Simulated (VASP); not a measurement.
A run of VASP 6.6.1 is set up as follows.

File INCAR:

```
SYSTEM = Te2As
PREC = Accurate
ENCUT = 600
EDIFF = 1E-7
ISMEAR = 0
SIGMA = 0.1
LREAL = .FALSE.
LASPH = .TRUE.
NELM = 80
ALGO = Normal
ISIF = 3
LWAVE = .FALSE.
LCHARG = .FALSE.
GGA = PE
IBRION = 2
NSW = 90
EDIFFG = -0.04
```

The input KPOINTS:

```
regular mesh
0
G
  4 4 2
  0 0 0
```

POSCAR

```
Te2As
1.0
    3.8681729700      0.0000000000      0.0000000000
    0.0000000000      3.8681729700      0.0000000000
    0.0000000000      0.0000000000     11.2687039300
Te As
4 2
Direct
    0.5000000000      0.0000000000      0.7552999900
    0.0000000000      0.5000000000      0.2447000100
    0.5000000000      0.0000000000      0.0776000000
    0.0000000000      0.5000000000      0.9224000000
    0.5000000000      0.0000000000      0.3664999900
    0.0000000000      0.5000000000      0.6335000100
```

Potentials or basis: VASP PAW PBE potentials, release 64 (Te, As).

Launch:

```bash
$ cat potpaw_PBE.64/Te/POTCAR potpaw_PBE.64/As/POTCAR > POTCAR
$ mpirun -np 1 vasp_std > vasp.out
```

Question: Predict the relaxed volume.

Answer: 29.37 Å³/atom.

Question: Predict the space group after relaxing (to 0.1 Å).

Answer: P4/nmm (No. 129).

Question: What does it give for the relaxed cell?

Answer: a = 4.233 Å, b = 4.233 Å, c = 9.834 Å, α = 90.00°, β = 90.00°, γ = 90.00°.

Final structure:
```
Te As
1.0
     4.23285    0.00000    0.00000
     0.00000    4.23285    0.00000
     0.00000    0.00000    9.83379
Te As
4 2
Direct
  0.50000 0.00000 0.64507
  0.00000 0.50000 0.35493
  0.50000 0.00000 0.02928
  0.00000 0.50000 0.97072
  0.50000 0.00000 0.35755
  0.00000 0.50000 0.64245
```

Caveat: the k points lie up to 0.37 Å⁻¹ apart in the final cell.

The PBE cell relaxation behind this (6 atoms in its input) took 23 min (wall time) on one MPI rank of AMD EPYC 9R45 (Zen 5). The host was shared, so the time is rough.

A closer look at the VASP input:

There is a warning in the output of the VASP run above:

```
Your highest band is occupied at some k-points! Unless you are
performing a calculation for an insulator or semiconductor, without [...]
```

With 21 bands the highest one wasn't always empty. A run without an empty band can't tell whether further states should be occupied, and if they should, its results are off.

So the calculation was run again with this line in the INCAR, and nothing else changed:

```
NBANDS = 30
```

The warning no longer appears.

|  | first run | second run |
| --- | --- | --- |
| energy per atom, σ → 0 (eV) | -3.5872 | -3.5918 |
| relaxed volume per atom (Å³) | 29.37 | 29.43 |
| relaxed length of the first cell vector (Å) | 4.233 | 4.223 |
| relaxed length of the third cell vector (Å) | 9.834 | 9.901 |

With the change the energy per atom falls by 0.0046 eV. As far as this setting goes, the second run's values are the better ones. But the second run ends far from its input cell, whose plane waves it kept, so it should be relaxed again from there. The other settings and the input cell are as before, and weren't tested.

Both runs used VASP 6.6.1, the later one in a build with local bug fixes that don't change this comparison. The second took 37 min on one core of an Intel Xeon 6975P-C, on a shared host.
